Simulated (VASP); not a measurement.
Runs of VASP 6.6.1 on MgCdS4. The structure is that of space group P4/mmm (No. 123), or close to it. The cells are those of the table. 

| task | potentials or basis | cell | k mesh | cutoff (eV) | second run | gap on the mesh (eV) | pressure (GPa) | relaxed volume (Å³/atom) | largest force (eV/Å) |
| --- | --- | --- | --- | --- | --- | --- | --- | --- | --- |
| relaxation of cell and atoms | VASP PAW PBE potentials, release 64 (Mg, Cd, S) | relaxed from a = 5.964, b = 5.964, c = 4.367 Å, 6 atoms | 4 × 4 × 4 | 600 | - | none | 0.1 | 22.97 | 0.01 |
| relaxation of cell and atoms | VASP PAW PBE potentials, release 64 (Mg, Cd, S) | relaxed from a = 6.041, b = 6.041, c = 3.804 Å, 6 atoms | 6 × 6 × 10 | 600 | - | none | 0.0 | (a) | 0.01 |
| single point | VASP PAW PBE potentials, release 64 (Mg_sv, Cd_sv_GW, S) | a = 5.964, b = 5.964, c = 4.367 Å, 6 atoms | 4 × 4 × 4 | 600 | valence_matched | none | 1.1 | - | 2.35 |
| single point | VASP PAW PBE potentials, release 64 (Mg, Cd, S) | a = 5.964, b = 5.964, c = 4.367 Å, 6 atoms | 4 × 4 × 4 | 520 | - | none | (b) | - | 2.35 |
| single point | VASP PAW PBE potentials, release 64 (Mg_sv, Cd_sv_GW, S) | a = 6.041, b = 6.041, c = 3.804 Å, 6 atoms | 4 × 4 × 4 | 600 | valence_matched | none | -0.3 | - | 0.09 |

Alike in all rows: level PBE; no spin polarisation; smearing gaussian 0.1 eV.

Question: Fill in the values left out.

Answer: (a) 23.07; (b) 1.2.

Caveats: some runs use coarse meshes; the cutoff is under 1.25 times the usual one of these potentials, so pressure, stress and relaxed cells hold a basis-set (Pulay) error (some runs); forces of over 1 eV/Å act on the atoms, so gaps and moduli don't describe the material at rest (some runs).

A k mesh can miss the band edges, and the runs leave out spin-orbit coupling on Cd.

A gap of «none» marks levels without a gap at the run's occupations.

The runs don't all hold the same shells in valence.

Checking the settings:

There is a fault in the input of one of the VASP runs behind these results (MgCdS4, PBE, 4×4×4 mesh, Mg_sv Cd_sv_GW). ENCUT = 600 eV leaves little margin over the default cutoff (ENMAX) of the Mg_sv potential. An incomplete basis shows most in the stress, where it acts as a false pressure (Pulay stress), and so also in a relaxed cell. The usual choice for stresses is about 1.3 times the largest ENMAX.

So the calculation was run again with this line in the INCAR, all else as before:

```
ENCUT = 650
```

|  | first run | second run |
| --- | --- | --- |
| pressure (GPa) | 1.05 | 1.12 |
| largest force on an atom (eV/Å) | 2.347 | 2.347 |

Here the changes are small in absolute terms, which could only be known by checking.

Both runs used VASP 6.6.1, the later one in a build with local bug fixes that don't change this comparison. The second took 91 s on one core of an Intel Xeon 6975P-C, on a shared host.

The runs were launched with `mpirun -np 1 vasp_std > vasp.out`.
